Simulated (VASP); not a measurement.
# Cd4TeO3 (P1) in VASP: relaxation of cell and atoms with PBE

Aim: the relaxation of cell and atoms of Cd4TeO3 with PBE.

All numbers are computed with VASP 6.6.1; they aren't measurements. Logs are shortened: lines on timing, memory, paths and dates and some standing lists are left out, and cuts for length are marked.

**1. Starting point**

The typed cell holds 8 atoms: a = 5.485 Å, b = 5.536 Å, c = 5.577 Å, α = 89.63°, β = 91.01°, γ = 90.32°.

The cell was built by a generator and needn't be a form met in nature.

**2. Relaxation of cell and atoms, PBE**

File INCAR:

```
SYSTEM = Cd4TeO3
ALGO = Fast ; EDIFF = 1E-5
EDIFFG = -0.03 ; ENCUT = 520
GGA = PE ; IBRION = 2
ISIF = 3 ; ISMEAR = 0
ISYM = 0 ; KPAR = 2
LASPH = .TRUE. ; LCHARG = .FALSE.
LREAL = Auto ; LWAVE = .FALSE.
NELM = 80 ; NSW = 110
PREC = Normal ; SIGMA = 0.15
```

File KPOINTS:

```
k-points
0
G
  4 4 4
  0 0 0
```

File POSCAR:

```
Cd4TeO3
1.0
    5.4845573700     -0.0151476100     -0.0488036900
   -0.0151476100      5.5363401200      0.0177937500
   -0.0488036900      0.0177937500      5.5772134300
Cd Te O
4 1 3
Direct
    0.7148577300      0.7046715000      0.2806182900
    0.2935595400      0.7214987100      0.7240168100
    0.2868708400      0.2840702300      0.2814248800
    0.7049806200      0.2846637600      0.6951238900
    0.9891500100      0.0031336500      0.0003814600
    0.5084931500      0.9987315300      0.5017693600
    0.0078826800      0.5027598400      0.5135770700
    0.4964693900      0.5049227700      0.9988635000
```

Potentials or basis: VASP PAW PBE potentials, release 64 (Cd, Te, O).

On the command line:

```bash
cat potpaw_PBE.64/Cd/POTCAR potpaw_PBE.64/Te/POTCAR potpaw_PBE.64/O/POTCAR > POTCAR
mpirun -np 2 vasp_std > vasp.out
```

OUTCAR:

```text
SYSTEM = Cd4TeO3
   EDIFF = 1E-5
   EDIFFG = -0.03
   ENCUT = 520
   GGA = PE
   IBRION = 2
   ISIF = 3
   ISMEAR = 0
   ISYM = 0
   LASPH = .TRUE.
   LREAL = Auto
   NELM = 80
   NSW = 110
   PREC = Normal

 ion  position               nearest neighbor table
   1  0.715  0.705  0.281-   8 2.25   7 2.33   6 2.36   5 2.73   4 3.27   3 3.30   2 3.42
   2  0.294  0.721  0.724-   8 2.23   7 2.29   6 2.30   5 2.78   4 3.32   1 3.42   3 3.47
   3  0.287  0.284  0.281-   8 2.31   6 2.33   7 2.37   5 2.73   4 3.22   1 3.30   2 3.47
   4  0.705  0.285  0.695-   6 2.19   7 2.29   8 2.40   5 2.77   3 3.22   1 3.27   2 3.32
   5  0.989  0.003  0.000-   3 2.73   1 2.73   4 2.77   2 2.78
   6  0.508  0.999  0.502-   4 2.19   2 2.30   3 2.33   1 2.36
   7  0.008  0.503  0.514-   2 2.29   4 2.29   1 2.33   3 2.37
   8  0.496  0.505  0.999-   2 2.23   1 2.25   3 2.31   4 2.40

IMPORTANT INFORMATION: All symmetrisations will be switched off!
NOSYMM: (Re-)initialisation of all symmetry stuff for point group C_1.

----------------------------------------------------------------------------------------

                                     Primitive cell

  volume of cell :     169.3324

  direct lattice vectors                    reciprocal lattice vectors
     5.484557370 -0.015147610 -0.048803690     0.182345668  0.000493781  0.001594050
    -0.015147610  5.536340120  0.017793750     0.000493781  0.180627930 -0.000571961
    -0.048803690  0.017793750  5.577213430     0.001594050 -0.000571961  0.179316783

  length of vectors
     5.484795420  5.536389436  5.577455339     0.182353304  0.180629511  0.179324781

  position of ions in fractional coordinates (direct lattice)
     0.714857730  0.704671500  0.280618290
     0.293559540  0.721498710  0.724016810
     0.286870840  0.284070230  0.281424880
     0.704980620  0.284663760  0.695123890
     0.989150010  0.003133650  0.000381460
     0.508493150  0.998731530  0.501769360
     0.007882680  0.502759840  0.513577070
     0.496469390  0.504922770  0.998863500

  ion indices of the primitive-cell ions
   primitive index   ion index
                 1           1
                 2           2
                 3           3
                 4           4
                 5           5
                 6           6
                 7           7
                 8           8

----------------------------------------------------------------------------------------

 KPOINTS: k-points

Automatic generation of k-mesh.
 Grid dimensions read from file:
 generate k-points for:    4    4    4

 Generating k-lattice:

  Cartesian coordinates                     Fractional coordinates (reciprocal lattice)
     0.045586417  0.000123445  0.000398512     0.250000000  0.000000000  0.000000000
     0.000123445  0.045156983 -0.000142990     0.000000000  0.250000000  0.000000000
     0.000398512 -0.000142990  0.044829196    -0.000000000  0.000000000  0.250000000

  Length of vectors
     0.045588326  0.045157378  0.044831195

  Shift w.r.t. Gamma in fractional coordinates (k-lattice)
     0.000000000  0.000000000  0.000000000

 Subroutine IBZKPT returns following result:
 ===========================================

 Found     36 irreducible k-points:

 Following reciprocal coordinates:
            Coordinates               Weight
  0.000000  0.000000  0.000000      1.000000
  0.250000  0.000000  0.000000      2.000000
  0.500000  0.000000  0.000000      1.000000
  0.000000  0.250000  0.000000      2.000000
  0.250000  0.250000 -0.000000      2.000000
  0.500000  0.250000  0.000000      2.000000
[... 16 lines left out ...]
  0.000000 -0.250000  0.250000      2.000000
  0.250000 -0.250000  0.250000      2.000000
 [... further k-points ...]
   k-points           NKPTS =     36   k-points in BZ     NKDIM =     36   number of bands    NBANDS=     43
   number of dos      NEDOS =    301   number of ions     NIONS =      8
   total plane-waves  NPLWV =  32768
   dimension x,y,z NGX =    32 NGY =   32 NGZ =   32
   dimension x,y,z NGXF=    64 NGYF=   64 NGZF=   64
   ions per type =               4   1   3
   NGX,Y,Z   is equivalent  to a cutoff of   9.70,  9.61,  9.54 a.u.
   NGXF,Y,Z  is equivalent  to a cutoff of  19.40, 19.22, 19.08 a.u.
 SYSTEM =  Cd4TeO3
   PREC   = normal    normal or accurate (medium, high low for compatibility)
   ISTART =      0    job   : 0-new  1-cont  2-samecut
   ICHARG =      2    charge: 1-file 2-atom 10-const
   ISPIN  =      1    spin polarized calculation?
   LNONCOLLINEAR =      F non collinear calculations
   LSORBIT =      F    spin-orbit coupling
   LASPH  =      T    aspherical Exc in radial PAW
   ENCUT  =  520.0 eV  38.22 Ry    6.18 a.u.  10.20 10.29 10.37*2*pi/ulx,y,z
   NELM   =     80;   NELMIN=  2; NELMDL= -5     # of ELM steps
   EDIFF  = 0.1E-04   stopping-criterion for ELM
   LREAL  =      T    real-space projection
   EDIFFG = -.3E-01   stopping-criterion for IOM
   NSW    =    110    number of steps for IOM
   IBRION =      2    ionic relax: 0-MD 1-quasi-New 2-CG
   NFREE  =      1    steps in history (QN), initial steepest desc. (CG)
   ISIF   =      3    stress and relaxation
   ISYM   =      0    0-nonsym 1-usesym 2-fastsym
   POTIM  = 0.5000    time-step for ionic-motion
   TEBEG  =    0.0;   TEEND  =   0.0 temperature during run
   PSTRESS=    0.0 pullay stress
   NELECT =      72.0000    total number of electrons
   NUPDOWN=      -1.0000    fix difference up-down
   EMIN   =  10.00;   EMAX   =-10.00  energy-range for DOS
   EFERMI =   0.00;   METHOD = LEGACY
   ISMEAR =     0;   SIGMA  =   0.15  broadening in eV -4-tet -1-fermi 0-gaus
   EFERMI_NEDOS =   21; number of points for ismear=-14 and -15
   IALGO  =     68    algorithm
   IMIX   =      4    mixing-type and parameters
     AMIX     =   0.40;   BMIX     =  1.00
     AMIX_MAG =   1.60;   BMIX_MAG =  1.00
  volume/ion in A,a.u.               =      21.17       142.84
  Fermi-wavevector in a.u.,A,eV,Ry     =   1.231040  2.326329 20.619090  1.515460
  Thomas-Fermi vector in A             =   2.365865
   LORBIT       =      0    0 simple, 1 ext, 2 COOP (PROOUT), +10 PAW based schemes
   GGA     = PE    functional components
   LHFCALC =     F    Hartree Fock is set to
   AEXX    =    0.0000 exact exchange contribution
   IVDW    =     0    specifies the selected vdW correction
   LEPSILON=     F    determine dielectric tensor
   LRPA    =     F    only Hartree local field effects (RPA)
 conjugate gradient relaxation of ions
 non-spin polarized calculation
 RMM-DIIS sequential band-by-band and
 Gauss-broadening in eV      SIGMA  =   0.15
  energy-cutoff  :      520.00
  volume of cell :      169.33
 maximum number of plane-waves:      4596
   NGX = 21   NGY = 21   NGZ = 21

--------------------------------------- Ionic step        1  -------------------------------------------

 number of electron      72.0000061 magnetization

 Free energy of the ion-electron system (eV)
  ---------------------------------------------------
  entropy T*S    EENTRO =        -0.00607393
  ext. energy  EPLUGINS =         0.00000000
  ---------------------------------------------------
  free energy    TOTEN  =       -26.65108877 eV

  energy without entropy =      -26.64501484  energy(sigma->0) =      -26.64805180

------------------------ aborting loop because EDIFF is reached ----------------------------------------

  FORCE on cell =-STRESS in cart. coord.  units (eV):
  Direction    XX          YY          ZZ          XY          YZ          ZX
  --------------------------------------------------------------------------------------
  -------------------------------------------------------------------------------------
  Total       -1.1936552     -1.0097313     -1.3208438      1.0235541     -0.3355908      1.2500502
  in kB      -11.2940408     -9.5538029    -12.4974648      9.6845908     -3.1752687     11.8276352
  external PRESSURE =     -11.1151028 kB  Pullay stress =       0.0000000 kB
[... 107 lines left out ...]
  FREE ENERGIE OF THE ION-ELECTRON SYSTEM (eV)
  ---------------------------------------------------
  free  energy   TOTEN  =       -26.7379660558 eV

  energy  without entropy=      -26.7322448490  energy(sigma->0) =      -26.73510545

[... ionic steps 4 to 13 ...]

--------------------------------------- Ionic step       14  -------------------------------------------

 number of electron      72.0000047 magnetization

------------------------ aborting loop because EDIFF is reached ----------------------------------------

  FORCE on cell =-STRESS in cart. coord.  units (eV):
  Direction    XX          YY          ZZ          XY          YZ          ZX
  --------------------------------------------------------------------------------------
  -------------------------------------------------------------------------------------
  Total       -0.0478863     -0.0536436     -0.0533972     -0.0113524      0.0967806      0.1443342
  in kB       -0.4613531     -0.5168210     -0.5144474     -0.1093731      0.9324177      1.3905655
  external PRESSURE =      -0.4975405 kB  Pullay stress =       0.0000000 kB
[... 69 lines left out ...]
  energy  without entropy=      -26.7565346100  energy(sigma->0) =      -26.75942050

--------------------------------------- Ionic step       16  -------------------------------------------

 number of electron      72.0000042 magnetization

 Free energy of the ion-electron system (eV)
  ---------------------------------------------------
  entropy T*S    EENTRO =        -0.00575835
  ext. energy  EPLUGINS =         0.00000000
  ---------------------------------------------------
  free energy    TOTEN  =       -26.76300631 eV

  energy without entropy =      -26.75724796  energy(sigma->0) =      -26.76012714

 E-fermi :   1.2728     XC(G=0):  -9.5923

 val. band max:        1.2058248763   @ k =   0.0000   0.0000   0.0000
 cond. band min:       1.6993659298   @ k =   0.0000   0.2500   0.0000
 fundamental gap:      0.4935410534
 Fermi energy:         1.2728049925

 k-point     1 :       0.0000    0.0000    0.0000
  band No.  band energies     occupation
      1     -15.4639      2.00000
      2     -15.2793      2.00000
      3     -15.2742      2.00000
      4      -9.3517      2.00000
      5      -6.4113      2.00000
      6      -6.4026      2.00000
[... 1093 lines left out ...]
     42       6.9455      0.00000
     43       7.0132      0.00000

 [... further k-points ...]

------------------------ aborting loop because EDIFF is reached ----------------------------------------

  FORCE on cell =-STRESS in cart. coord.  units (eV):
  Direction    XX          YY          ZZ          XY          YZ          ZX
  --------------------------------------------------------------------------------------
  -------------------------------------------------------------------------------------
  Total        0.0577063      0.0293031      0.0393539      0.0263678      0.0322759      0.0198028
  in kB        0.5566939      0.2826875      0.3796485      0.2543705      0.3113663      0.1910381
  external PRESSURE =       0.4063433 kB  Pullay stress =       0.0000000 kB
[... 23 lines left out ...]
  FREE ENERGIE OF THE ION-ELECTRON SYSTEM (eV)
  ---------------------------------------------------
  free  energy   TOTEN  =       -26.7630063149 eV

  energy  without entropy=      -26.7572479622  energy(sigma->0) =      -26.76012714

 reached required accuracy - stopping structural energy minimisation
```

It took 2.9 min on 2 MPI ranks of Intel Xeon 6975P-C (Granite Rapids), shared host; peak memory 0.28 GiB.

What came out:

| Property | Result |
| --- | --- |
| Free energy | -26.7630 eV |
| Relaxed volume | 20.76 Å³/atom |
| Relaxed cell | a = 5.493 Å, b = 5.499 Å, c = 5.499 Å, α = 90.62°, β = 89.74°, γ = 90.04° |
| Space group after relaxing (to 0.05 Å) | Cm (No. 8) |
| Energy gained by relaxing | 14.0 meV/atom |
| Ionic steps | 16 |
| Pressure after relaxing | 0.0 GPa |
| Largest force after relaxing | 0.029 eV/Å |
| Band gap on the k mesh | none (metal or under the smearing width) |

Forces in eV/Å, atoms in the order of the input:
```
Cd   0.006  0.014 -0.012
Cd  -0.021  0.008 -0.011
Cd  -0.012  0.001  0.010
Cd  -0.015  0.002 -0.006
Te   0.017 -0.022  0.007
O    0.003  0.001  0.014
O    0.007 -0.005 -0.012
O    0.015  0.001  0.010
```

The path:
| step | energy change (eV) | largest force (eV/Å) | pressure (GPa) | volume (Å³) |
| --- | --- | --- | --- | --- |
| 1 | 0.0000 | 0.7324 | -1.11 | 169.33 |
| 2 | -0.0816 | 0.3341 | 0.16 | 165.74 |
| 3 | -0.0869 | 0.2236 | 0.64 | 164.63 |
| 4 | -0.1009 | 0.1260 | 0.04 | 166.15 |
| 5 | -0.1026 | 0.1009 | -0.36 | 166.99 |
| 6 | -0.1063 | 0.0949 | 0.00 | 166.28 |
| 7 | -0.1065 | 0.1040 | 0.05 | 166.10 |
| 8 | -0.1085 | 0.0582 | 0.04 | 166.13 |
| 9 | -0.1095 | 0.0523 | 0.03 | 166.15 |
| 10 | -0.1093 | 0.1393 | -0.01 | 166.20 |
| 11 | -0.1098 | 0.0765 | 0.01 | 166.17 |
| 12 | -0.1111 | 0.0409 | -0.03 | 166.24 |
| 13 | -0.1112 | 0.0460 | -0.04 | 166.26 |
| 14 | -0.1112 | 0.0689 | -0.05 | 166.30 |
| 15 | -0.1112 | 0.0548 | -0.04 | 166.27 |
| 16 | -0.1119 | 0.0290 | 0.04 | 166.08 |

Final structure:
```cif
data_structure
_symmetry_space_group_name_H-M 'P 1'
_symmetry_Int_Tables_number 1
_cell_length_a 5.4929
_cell_length_b 5.4985
_cell_length_c 5.4992
_cell_angle_alpha 90.615
_cell_angle_beta 89.739
_cell_angle_gamma 90.037
_cell_volume 166.08
loop_
_atom_site_label
_atom_site_type_symbol
_atom_site_fract_x
_atom_site_fract_y
_atom_site_fract_z
_atom_site_occupancy
Cd1 Cd 0.71813 0.71037 0.28538 1
Cd2 Cd 0.28668 0.71920 0.71923 1
Cd3 Cd 0.28763 0.28327 0.28331 1
Cd4 Cd 0.71577 0.28616 0.71030 1
Te1 Te 0.99289 0.00414 0.00049 1
O1 O 0.49964 0.99931 0.49785 1
O2 O 0.00250 0.50164 0.50086 1
O3 O 0.49903 0.50035 0.99837 1
```

Levels at points of the mesh, in eV from the Fermi level:
```
           k point  band 33  band 34  band 35  band 36  band 37  band 38  band 39  band 40
(0.00, 0.00, 0.00)    -1.74    -1.07    -0.09    -0.08    -0.07     3.77     3.79     4.00
(0.50, 0.00, 0.00)    -1.45    -1.41    -0.50    -0.46     1.29     2.65     5.02     5.08
(0.00, 0.50, 0.00)    -1.43    -1.41    -0.49    -0.47     1.29     2.65     4.99     5.10
(0.50, 0.50, 0.00)    -1.42    -1.09    -0.54    -0.53     2.02     3.97     3.98     4.56
(0.00, 0.00, 0.50)    -1.42    -1.42    -0.48    -0.48     1.29     2.64     4.98     5.10
(0.50, 0.00, 0.50)    -1.42    -1.09    -0.54    -0.53     2.02     3.95     3.99     4.56
(0.00, 0.50, 0.50)    -1.42    -1.09    -0.55    -0.52     2.02     3.93     4.01     4.55
(0.50, 0.50, 0.50)    -1.08    -0.25    -0.23    -0.21     2.09     2.17     2.22     3.32
```

The «fundamental gap» in VASP's log is the distance between the sampled levels on either side of the Fermi energy, which even a metal has on a finite mesh.

Refining the calculation:

The output of the VASP run above holds a warning:

```
You have a (more or less) 'small supercell' and for smaller cells
it is recommended to use the reciprocal-space projection scheme!
The real-space optimization is not efficient for small cells and it
is also less accurate ...
Therefore, set LREAL=.FALSE. in the INCAR file.
```

LREAL = Auto evaluates the projectors on a real-space grid. That approximation is meant to save time in large cells, and LREAL = .FALSE. avoids its error.

The run was repeated with this line in the INCAR, all else as before:

```
LREAL = .FALSE.
```

The warning no longer appears.

|  | first run | second run |
| --- | --- | --- |
| energy per atom, σ → 0 (eV) | -3.3450 | -3.3450 |
| relaxed volume per atom (Å³) | 20.76 | 20.78 |
| relaxed length of the first cell vector (Å) | 5.493 | 5.501 |
| relaxed length of the second cell vector (Å) | 5.499 | 5.499 |
| relaxed length of the third cell vector (Å) | 5.499 | 5.497 |

Here the values hardly move, which could only be known by checking.

Both runs used VASP 6.6.1, the later one in a build with local bug fixes that don't change this comparison. The second took 9.5 min on one core of an Intel Xeon 6975P-C, on a shared host.
